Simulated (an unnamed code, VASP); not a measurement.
# SiGe3 in VASP and in the unnamed code

```
Si Ge
1.0
     2.82906    0.00000    0.00000
    -1.41453    2.45004    0.00000
     0.00000    0.00000   10.54117
Si Ge
1 3
Direct
  0.00000 0.00000 0.00000
  0.00000 0.00000 0.24366
  0.00000 0.00000 0.50000
  0.00000 0.00000 0.75634
```

Alike in both runs: task relaxation of cell and atoms; functional PBE; k mesh 18 × 18 × 6; occupations gaussian, width 0.1 eV; no spin polarisation.

```csv
,VASP,unnamed code
version,VASP 6.6.1,unnamed code
potentials or method,"VASP PAW PBE potentials, release 64 (Si, Ge_d), cutoff 600 eV","scalar-relativistic, plane waves, PAW"
valence electrons in the cell,46,46
```

The unnamed code gave:

| Quantity | Value |
| --- | --- |
| gap on the k mesh at the Fermi level, each at its own relaxed structure (eV) | none |
| relaxed volume (Å³/atom) | 18.28 |
| relaxed length of the cell vector where the two differ most in proportion (Å) | 2.829 |

Problem. Which values does VASP return?

Solution. gap on the k mesh at the Fermi level, each at its own relaxed structure (eV): none; relaxed volume (Å³/atom): 18.31; relaxed length of the cell vector where the two differ most in proportion (Å): 2.831.

A gap of «none» marks a metal or a gap that the smearing closes.

Noted on VASP's run: too few bands were computed for a metal, which may touch its energy and stress.

Cost of the runs:

|  | VASP | unnamed code |
| --- | --- | --- |
| wall time | not given | 50 s |
| run on | 1 core | 1 thread |
| processor | Intel Xeon 6975P-C (Granite Rapids) | Intel Xeon at 2.7 GHz |
| launch command | `mpirun -np 1 vasp_std > vasp.out` | `dft run input.yaml --threads 1 --pin off --max-ram 2560MiB --backend cpu --events-out ev --progress --plain --runs-dir out` |

Each run was timed once on a host shared with other jobs, which can slow it. The unnamed code's time covers its whole relaxation, of 3 steps. The unnamed code was a development build.

Follow-up:

There is a warning in the output of the VASP run above:

```
Your highest band is occupied at some k-points! Unless you are
performing a calculation for an insulator or semiconductor, without
unoccupied bands, you have included TOO FEW BANDS!! Please increase
the parameter NBANDS in file INCAR to ensure that the highest band
is unoccupied at all k-points. It is always recommended to include
a few unoccupied bands to accelerate the convergence of
molecular-dynamics runs (even for insulators or semiconductors),
since the presence of unoccupied bands improves wavefunction
prediction and helps to suppress 'band-crossings'.
```

With 27 bands the highest one wasn't always empty. A run without an empty band can't tell whether further states should be occupied, and if they should, its results are off.

So the calculation was run again with this line in the INCAR, all else as before:

```
NBANDS = 38
```

The warning no longer appears.

|  | first run | second run |
| --- | --- | --- |
| relaxed volume per atom (Å³) | 18.31 | 18.30 |
| relaxed length of the first cell vector (Å) | 2.831 | 2.829 |

Here the values hardly move, which could only be known by checking.

Both runs used VASP 6.6.1, the later one in a build with local bug fixes.
